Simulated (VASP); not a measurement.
Runs of VASP 6.6.1 on CaIrCl3. The structure is that of space group Pm-3m (No. 221), or close to it. The cells are those of the table. 

```tsv
task	level	U	cell	cutoff (eV)	gap on the mesh (eV)	pressure (GPa)	relaxed volume (Å³/atom)
relaxation of cell and atoms	PBE+U	Ir d U = 5.0 eV	relaxed from a = 4.768 Å, 5 atoms	600	-	0.0	22.88
relaxation of cell and atoms	PBE	-	relaxed from a = 4.768 Å, 5 atoms	600	-	0.0	(b)
relaxation of cell and atoms	PBE+D3(BJ)	-	relaxed from a = 4.768 Å, 5 atoms	600	-	0.0	22.49
single point	PBE+U	Ir d U = 5.0 eV	a = 4.892 Å, 5 atoms	520	none	(a)	-
single point	PBE+D3(BJ)	-	a = 4.819 Å, 5 atoms	520	none	0.2	-
single point	PBE	-	a = 4.874 Å, 5 atoms	520	none	0.1	-
```

Alike in all rows: potentials or basis VASP PAW PBE potentials, release 64 (Ca_sv, Ir, Cl); no spin polarisation; k mesh 4 × 4 × 4; smearing fermi-dirac 0.021 eV.

Question: Fill in the values left out.

Answer: (a) -1.2; (b) 23.23.

Caveats: spin-orbit coupling is left out, which moves the levels of the heavy elements; the highest band isn't always empty, so the run may have too few bands (at least some runs); U without spin polarisation on a metal has little footing (at least some runs).

A k mesh can miss the band edges, and the runs leave out spin-orbit coupling on Ir.

A gap of «none» marks levels without a gap at the run's occupations.

Wall time of the runs with 5 atoms in the input: PBE+D3(BJ) single point, 31 s; PBE+U single point, 34 s; PBE single point, 50 s; PBE+D3(BJ) cell relaxation, 84 s; PBE+U cell relaxation, 88 s; PBE cell relaxation, 1.8 min. They ran on one MPI rank of Intel Xeon Platinum 8488C (Sapphire Rapids). Each time covers all that its run computed. The hosts were shared with other jobs, which can slow a run.

A closer look at the VASP input:

The output of some of the VASP runs behind these results holds a warning:

```
Your highest band is occupied at some k-points! Unless you are
performing a calculation for an insulator or semiconductor, without
unoccupied bands, you have included TOO FEW BANDS!! Please increase
the parameter NBANDS in file INCAR to ensure that the highest band
is unoccupied at all k-points. It is always recommended to include
a few unoccupied bands to accelerate the convergence of
molecular-dynamics runs (even for insulators or semiconductors),
since the presence of unoccupied bands improves wavefunction
prediction and helps to suppress 'band-crossings'.
```

With so few bands the highest one wasn't always empty. A run without an empty band can't tell whether further states should be occupied, and if they should, its results are off.

Each run in the table below was done again with the change shown and all else as before. The warning no longer appears. No other runs are compared here.

| run | change | quantity | first run | second run |
| --- | --- | --- | --- | --- |
| CaIrCl3, PBE+U, 4×4×4 mesh | NBANDS default → 34 | relaxed volume per atom (Å³) | 22.88 | 22.90 |
| CaIrCl3, PBE+D3(BJ), 4×4×4 mesh | NBANDS default → 34 | relaxed volume per atom (Å³) | 22.49 | 22.49 |

The values in the table hardly move, which could only be known by checking.

All runs used VASP 6.6.1, the later ones in a build with local bug fixes. The second runs took 76 s to 80 s each on one core of an Intel Xeon, on a shared host.

The runs were launched with:

```sh
cat potpaw_PBE.64/Ca_sv/POTCAR potpaw_PBE.64/Ir/POTCAR potpaw_PBE.64/Cl/POTCAR > POTCAR
mpirun -np 1 vasp_std > vasp.out
```
